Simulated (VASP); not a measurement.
# KOsS3 (Pm-3m) in VASP: a series of runs, part 2 of 2

VASP 6.6.1. Earlier steps stand in the parts before.

**3. Relaxation of cell and atoms, PBE**

This run uses another cell than the first one, of 24.70 Å³/atom, 1.167 times its volume.

The input, INCAR:

```
PREC = Accurate
ENCUT = 600
EDIFF = 1E-7
ISMEAR = -1
SIGMA = 0.02
LREAL = F
LASPH = T
NELM = 60
ALGO = Normal
ISIF = 3
LWAVE = F
LCHARG = F
GGA = PE
IBRION = 2
NSW = 100
EDIFFG = -0.01
```

The input, KPOINTS:

```
Automatic mesh
0
Gamma
  4 4 4
```

The input, POSCAR:

```
KOsS3
1.0
    4.9797000000      0.0000000000      0.0000000000
    0.0000000000      4.9797000000      0.0000000000
    0.0000000000      0.0000000000      4.9797000000
K Os S
1 1 3
Direct
    0.0000000000      0.0000000000      0.0000000000
    0.5000000000      0.5000000000      0.5000000000
    0.5000000000      0.5000000000      0.0000000000
    0.5000000000      0.0000000000      0.5000000000
    0.0000000000      0.5000000000      0.5000000000
```

Potentials or basis: VASP PAW PBE potentials, release 64 (K_sv, Os, S).

On the command line:

```bash
$ cat potpaw_PBE.64/K_sv/POTCAR potpaw_PBE.64/Os/POTCAR potpaw_PBE.64/S/POTCAR > POTCAR
$ mpirun -np 1 vasp_std > vasp.out
```

OUTCAR:

```text
PREC = Accurate
   ENCUT = 600
   EDIFF = 1E-7
   ISMEAR = -1
   LREAL = F
   LASPH = T
   NELM = 60
   ISIF = 3
   GGA = PE
   IBRION = 2
   NSW = 100
   EDIFFG = -0.01

 ion  position               nearest neighbor table
   1  0.000  0.000  0.000-
   2  0.500  0.500  0.500-   3 2.49   4 2.49   5 2.49   3 2.49   4 2.49   5 2.49
   3  0.500  0.500  0.000-   2 2.49   2 2.49
   4  0.500  0.000  0.500-   2 2.49   2 2.49
   5  0.000  0.500  0.500-   2 2.49   2 2.49

  LATTYP: Found a simple cubic cell.
 ALAT       =     4.9797000000

  Lattice vectors:

 A1 = (   4.9797000000,   0.0000000000,   0.0000000000)
 A2 = (   0.0000000000,   4.9797000000,   0.0000000000)
 A3 = (   0.0000000000,   0.0000000000,   4.9797000000)

Analysis of symmetry for initial positions (statically):
=====================================================================
 Subroutine PRICEL returns:
 Original cell was already a primitive cell.

 Routine SETGRP: Setting up the symmetry group for a
 simple cubic supercell.

 Subroutine GETGRP returns: Found 48 space group operations
[... 9 lines left out ...]

 Routine SETGRP: Setting up the symmetry group for a
 simple cubic supercell.

 Subroutine GETGRP returns: Found 48 space group operations
[... 11 lines left out ...]
                                     Primitive cell

  volume of cell :     123.4837

  direct lattice vectors                    reciprocal lattice vectors
     4.979700000  0.000000000  0.000000000     0.200815310  0.000000000  0.000000000
     0.000000000  4.979700000  0.000000000     0.000000000  0.200815310  0.000000000
     0.000000000  0.000000000  4.979700000     0.000000000  0.000000000  0.200815310

  length of vectors
     4.979700000  4.979700000  4.979700000     0.200815310  0.200815310  0.200815310

  position of ions in fractional coordinates (direct lattice)
     0.000000000  0.000000000  0.000000000
     0.500000000  0.500000000  0.500000000
     0.500000000  0.500000000  0.000000000
     0.500000000  0.000000000  0.500000000
     0.000000000  0.500000000  0.500000000

  ion indices of the primitive-cell ions
   primitive index   ion index
                 1           1
                 2           2
                 3           3
                 4           4
                 5           5

----------------------------------------------------------------------------------------

 KPOINTS: Automatic mesh

Automatic generation of k-mesh.
 Grid dimensions read from file:
 generate k-points for:    4    4    4

 Generating k-lattice:

  Cartesian coordinates                     Fractional coordinates (reciprocal lattice)
     0.050203828  0.000000000  0.000000000     0.250000000  0.000000000  0.000000000
     0.000000000  0.050203828  0.000000000     0.000000000  0.250000000  0.000000000
     0.000000000  0.000000000  0.050203828     0.000000000  0.000000000  0.250000000

  Length of vectors
     0.050203828  0.050203828  0.050203828

  Shift w.r.t. Gamma in fractional coordinates (k-lattice)
     0.000000000  0.000000000  0.000000000

 Subroutine IBZKPT returns following result:
 ===========================================

 Found     10 irreducible k-points:

 Following reciprocal coordinates:
            Coordinates               Weight
  0.000000  0.000000  0.000000      1.000000
  0.250000  0.000000  0.000000      6.000000
  0.500000  0.000000  0.000000      3.000000
  0.250000  0.250000  0.000000     12.000000
  0.500000  0.250000  0.000000     12.000000
  0.500000  0.500000  0.000000      3.000000
  0.250000  0.250000  0.250000      8.000000
  0.500000  0.250000  0.250000     12.000000
  0.500000  0.500000  0.250000      6.000000
  0.500000  0.500000  0.500000      1.000000
   k-points           NKPTS =     10   k-points in BZ     NKDIM =     10   number of bands    NBANDS=     21
   number of dos      NEDOS =    301   number of ions     NIONS =      5
   total plane-waves  NPLWV =  64000
   dimension x,y,z NGX =    40 NGY =   40 NGZ =   40
   dimension x,y,z NGXF=    80 NGYF=   80 NGZF=   80
   ions per type =               1   1   3
   NGX,Y,Z   is equivalent  to a cutoff of  13.35, 13.35, 13.35 a.u.
   NGXF,Y,Z  is equivalent  to a cutoff of  26.71, 26.71, 26.71 a.u.
 SYSTEM =  unknown system
   PREC   = accura    normal or accurate (medium, high low for compatibility)
   ISTART =      0    job   : 0-new  1-cont  2-samecut
   ICHARG =      2    charge: 1-file 2-atom 10-const
   ISPIN  =      1    spin polarized calculation?
   LNONCOLLINEAR =      F non collinear calculations
   LSORBIT =      F    spin-orbit coupling
   LASPH  =      T    aspherical Exc in radial PAW
   ENCUT  =  600.0 eV  44.10 Ry    6.64 a.u.   9.95  9.95  9.95*2*pi/ulx,y,z
   NELM   =     60;   NELMIN=  2; NELMDL= -5     # of ELM steps
   EDIFF  = 0.1E-06   stopping-criterion for ELM
   LREAL  =      F    real-space projection
   EDIFFG = -.1E-01   stopping-criterion for IOM
   NSW    =    100    number of steps for IOM
   IBRION =      2    ionic relax: 0-MD 1-quasi-New 2-CG
   NFREE  =      1    steps in history (QN), initial steepest desc. (CG)
   ISIF   =      3    stress and relaxation
   ISYM   =      2    0-nonsym 1-usesym 2-fastsym
   POTIM  = 0.5000    time-step for ionic-motion
   TEBEG  =    0.0;   TEEND  =   0.0 temperature during run
   PSTRESS=    0.0 pullay stress
   NELECT =      35.0000    total number of electrons
   NUPDOWN=      -1.0000    fix difference up-down
   EMIN   =  10.00;   EMAX   =-10.00  energy-range for DOS
   EFERMI =   0.00;   METHOD = LEGACY
   ISMEAR =    -1;   SIGMA  =   0.02  broadening in eV -4-tet -1-fermi 0-gaus
   EFERMI_NEDOS =   21; number of points for ismear=-14 and -15
   IALGO  =     38    algorithm
   IMIX   =      4    mixing-type and parameters
     AMIX     =   0.40;   BMIX     =  1.00
     AMIX_MAG =   1.60;   BMIX_MAG =  1.00
  volume/ion in A,a.u.               =      24.70       166.66
  Fermi-wavevector in a.u.,A,eV,Ry     =   1.075378  2.032169 15.734281  1.156437
  Thomas-Fermi vector in A             =   2.211232
   LORBIT       =      0    0 simple, 1 ext, 2 COOP (PROOUT), +10 PAW based schemes
   GGA     = PE    functional components
   LHFCALC =     F    Hartree Fock is set to
   AEXX    =    0.0000 exact exchange contribution
   IVDW    =     0    specifies the selected vdW correction
   LEPSILON=     F    determine dielectric tensor
   LRPA    =     F    only Hartree local field effects (RPA)
 conjugate gradient relaxation of ions
 non-spin polarized calculation
  energy-cutoff  :      600.00
  volume of cell :      123.48
 maximum number of plane-waves:      4224
 NGX is ok and might be reduce to    40
   NGX = 19   NGY = 19   NGZ = 19

--------------------------------------- Ionic step        1  -------------------------------------------

 number of electron      35.0000003 magnetization

 Free energy of the ion-electron system (eV)
  ---------------------------------------------------
  ext. energy  EPLUGINS =         0.00000000
  ---------------------------------------------------
  free energy    TOTEN  =       -24.29089235 eV

  energy without entropy =      -24.25783669  energy(sigma->0) =      -24.27436452

 E-fermi :   2.2612     XC(G=0):  -9.0404

 val. band max:        2.2592955960   @ k =   0.2500   0.2500   0.0000
 cond. band min:       2.2772254648   @ k =   0.2500   0.0000   0.0000
 fundamental gap:      0.0179298687
 Fermi energy:         2.2612025339

 k-point     1 :       0.0000    0.0000    0.0000
  band No.  band energies     occupation
      1     -27.0162      2.00000
      2     -10.7559      2.00000
      3     -10.5070      2.00000
      4     -10.5070      2.00000
      5     -10.5070      2.00000
      6      -9.4860      2.00000
[... 304 lines left out ...]
  energy  without entropy=      -24.7575484854  energy(sigma->0) =      -24.76278068

--------------------------------------- Ionic step        3  -------------------------------------------

 number of electron      34.9999994 magnetization

 Free energy of the ion-electron system (eV)
  ---------------------------------------------------
  ext. energy  EPLUGINS =         0.00000000
  ---------------------------------------------------
  free energy    TOTEN  =       -24.80106431 eV

  energy without entropy =      -24.78937206  energy(sigma->0) =      -24.79521818

 E-fermi :   3.5976     XC(G=0):  -9.7328

 val. band max:        3.5866454839   @ k =   0.2500   0.0000   0.0000
 cond. band min:       3.6026643693   @ k =   0.2500   0.2500   0.0000
 fundamental gap:      0.0160188854
 Fermi energy:         3.5976278790

 k-point     1 :       0.0000    0.0000    0.0000
  band No.  band energies     occupation
      1     -25.5882      2.00000
      2     -10.2974      2.00000
      3      -9.1136      2.00000
      4      -9.1136      2.00000
      5      -9.1136      2.00000
      6      -8.6894      2.00000
[... 261 lines left out ...]
  FREE ENERGIE OF THE ION-ELECTRON SYSTEM (eV)
  ---------------------------------------------------
  free  energy   TOTEN  =       -24.8010643060 eV

  energy  without entropy=      -24.7893720603  energy(sigma->0) =      -24.79521818

 reached required accuracy - stopping structural energy minimisation
```

It took 64 s on 1 thread of AMD EPYC 9R45 (Zen 5), shared host; peak memory 0.24 GiB.

Results:

| Quantity | Value |
| --- | --- |
| Free energy | -24.8011 eV |
| Relaxed volume | 21.26 Å³/atom |
| Relaxed cell | a = 4.737 Å, b = 4.737 Å, c = 4.737 Å, α = 90.00°, β = 90.00°, γ = 90.00° |
| Space group after relaxing (to 0.05 Å) | Pm-3m (No. 221) |
| Energy gained by relaxing | 102.0 meV/atom |
| Ionic steps | 3 |
| Pressure after relaxing | 0.0 GPa |

Step by step:
```csv
step,energy change (eV),largest force (eV/Å),pressure (GPa),volume (Å³)
1,0.0000,0.0000,-8.00,123.48
2,-0.4771,0.0000,3.11,102.74
3,-0.5102,0.0000,-0.01,106.29
```

Final structure:
```cif
data_structure
_symmetry_space_group_name_H-M 'P 1'
_symmetry_Int_Tables_number 1
_cell_length_a 4.7370
_cell_length_b 4.7370
_cell_length_c 4.7370
_cell_angle_alpha 90.000
_cell_angle_beta 90.000
_cell_angle_gamma 90.000
_cell_volume 106.29
loop_
_atom_site_label
_atom_site_type_symbol
_atom_site_fract_x
_atom_site_fract_y
_atom_site_fract_z
_atom_site_occupancy
K1 K 0.00000 0.00000 0.00000 1
Os1 Os 0.50000 0.50000 0.50000 1
S1 S 0.50000 0.50000 0.00000 1
S2 S 0.50000 0.00000 0.50000 1
S3 S 0.00000 0.50000 0.50000 1
```

Levels at points of the mesh, in eV from the Fermi level:
| k point | band 13 | band 14 | band 15 | band 16 | band 17 | band 18 | band 19 | band 20 | band 21 |
| --- | --- | --- | --- | --- | --- | --- | --- | --- | --- |
| (0.00, 0.00, 0.00) | -2.55 | -1.24 | -1.24 | -1.24 | -0.63 | -0.63 | -0.55 | -0.55 | -0.55 |
| (0.50, 0.00, 0.00) | -2.53 | -2.51 | -1.82 | -0.89 | -0.89 | -0.60 | 0.66 | 0.66 | 1.16 |
| (0.50, 0.50, 0.00) | -3.16 | -1.96 | -1.96 | 0.12 | 0.15 | 0.41 | 0.58 | 0.58 | 6.27 |
| (0.50, 0.50, 0.50) | -4.96 | 0.18 | 0.18 | 0.18 | 0.59 | 0.59 | 0.59 | 4.58 | 5.98 |

Caveat: the bands computed are all filled at some k points, so no gap is given; spin-orbit coupling is left out, which moves the levels of the heavy elements.

Refining the calculation:

The output of one of the VASP runs behind these results (KOsS3, PBE, 4×4×4 mesh) holds a warning:

```
Your highest band is occupied at some k-points! Unless you are
performing a calculation for an insulator or semiconductor, without
unoccupied bands, you have included TOO FEW BANDS!! Please increase
the parameter NBANDS in file INCAR to ensure that the highest band
is unoccupied at all k-points. It is always recommended to include
a few unoccupied bands to accelerate the convergence of
molecular-dynamics runs (even for insulators or semiconductors),
since the presence of unoccupied bands improves wavefunction
prediction and helps to suppress 'band-crossings'.
```

With 21 bands the highest one wasn't always empty. A run without an empty band can't tell whether further states should be occupied, and if they should, its results are off.

So the calculation was run again with this line in the INCAR, and nothing else changed:

```
NBANDS = 30
```

The warning no longer appears.

|  | first run | second run |
| --- | --- | --- |
| energy per atom, σ → 0 (eV) | -4.9590 | -4.9590 |
| relaxed volume per atom (Å³) | 21.26 | 21.26 |
| relaxed length of the first cell vector (Å) | 4.737 | 4.737 |

Here the values hardly move, which could only be known by checking.

Both runs used VASP 6.6.1, the later one in a build with local bug fixes. The second took 149 s on one core of an Intel Xeon Platinum 8375C, on a shared host.
